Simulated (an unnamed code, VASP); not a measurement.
## Sn2Pb: VASP beside the unnamed code

The input INCAR:

```
PREC = Accurate
ENCUT = 600
EDIFF = 1E-7
ISMEAR = 0
SIGMA = 0.2
LREAL = F
LASPH = T
NELM = 60
ALGO = Normal
ISIF = 3
LWAVE = F
LCHARG = F
GGA = PE
IBRION = 2
NSW = 36
EDIFFG = -0.08
```

File KPOINTS:

```
Automatic mesh
0
Gamma
  6 6 3
```

The input POSCAR:

```
Sn2Pb
1.0
    3.6815180700      0.0000000000      0.0000000000
   -1.8407590400      3.1882881700      0.0000000000
    0.0000000000      0.0000000000      7.8231656500
Sn Pb
2 1
Direct
    0.0000000000      0.0000000000      0.2694311700
    0.0000000000      0.0000000000      0.7438638400
    0.0000000000      0.0000000000      0.0061057400
```

Input for the unnamed code:

```yaml
crystal:
  lattice:
    - [3.68151807, 0.0, 0.0]
    - [-1.84075904, 3.18828817, 0.0]
    - [0.0, 0.0, 7.82316565]
  atoms:
    - { symbol: Sn, position: [0.0, 0.0, 0.26943117] }
    - { symbol: Sn, position: [0.0, 0.0, 0.74386384] }
    - { symbol: Pb, position: [0.0, 0.0, 0.00610574] }
basis:
  ecutwfc: 420
kpoints:
  mp_grid: { grid: [6, 6, 3] }
hamiltonian:
  xc: pbe
scf:
  occupations: { method: gaussian, width: 0.2 }
  lower_state_search: "off"
output:
  forces: true
  stress: true
  eigenvalues: true
relax:
  adjacent_minimum: "off"
  f_tol: 0.08
  max_steps: 16
  cell: { stress_tol: 0.8 }
```

Alike in both runs: task relaxation of cell and atoms; functional PBE; k mesh 6 × 6 × 3; occupations gaussian, width 0.2 eV; no spin polarisation.

|  | VASP | unnamed code |
| --- | --- | --- |
| version | VASP 6.6.1 | unnamed code |
| potentials or method | VASP PAW PBE potentials, release 64 (Sn_d, Pb_d), cutoff 600 eV | scalar-relativistic, plane waves, PAW |
| valence electrons in the cell | 42 | 42 |

VASP gave:

```
gap on the k mesh at the Fermi level, each at its own relaxed structure (eV) : none
relaxed volume (Å³/atom)                                                     : 30.16
relaxed cell length with the largest relative difference (Å)                 : 3.283
```

Task: Estimate the unnamed code's values.

Result: gap on the k mesh at the Fermi level, each at its own relaxed structure (eV): none; relaxed volume (Å³/atom): 29.99; relaxed cell length with the largest relative difference (Å): 3.274.

A gap of «none» marks a metal or a gap that the smearing closes.

Spin-orbit coupling is off throughout. Noted on VASP's run: too few bands were computed for a metal, which may touch its energy and stress.

Run times:

|  | VASP | unnamed code |
| --- | --- | --- |
| wall time | not given | 19 s |
| run on | 1 core | 1 thread |
| processor | Intel Xeon Platinum 8259CL (Skylake/Cascade Lake) | AMD EPYC 9R45 (Zen 5) |
| launch command | `mpirun -np 1 vasp_std > vasp.out` | `dft run input.yaml --threads 1 --pin off --max-ram 2560MiB --backend cpu --events-out ev --progress --plain --runs-dir out` |

Each time is that of a single run on a shared host, so it is rough. The unnamed code's time covers its whole relaxation, of 11 steps. The unnamed code was a development build.

A second look at the settings:

There is a warning in the output of the VASP run above:

```
Your highest band is occupied at some k-points! Unless you are
performing a calculation for an insulator or semiconductor, without
unoccupied bands, you have included TOO FEW BANDS!! Please increase
the parameter NBANDS in file INCAR to ensure that the highest band
is unoccupied at all k-points. It is always recommended to include
a few unoccupied bands to accelerate the convergence of
molecular-dynamics runs (even for insulators or semiconductors),
since the presence of unoccupied bands improves wavefunction
prediction and helps to suppress 'band-crossings'.
```

With 25 bands the highest one wasn't always empty. A run without an empty band can't tell whether further states should be occupied, and if they should, its results are off.

The run was repeated with this line in the INCAR, and nothing else changed:

```
NBANDS = 35
```

The warning no longer appears.

|  | first run | second run |
| --- | --- | --- |
| relaxed volume per atom (Å³) | 30.16 | 30.18 |
| relaxed length of the first cell vector (Å) | 3.283 | 3.283 |

Here the values hardly move, which could only be known by checking.

Both runs used VASP 6.6.1, the later one in a build with local bug fixes.
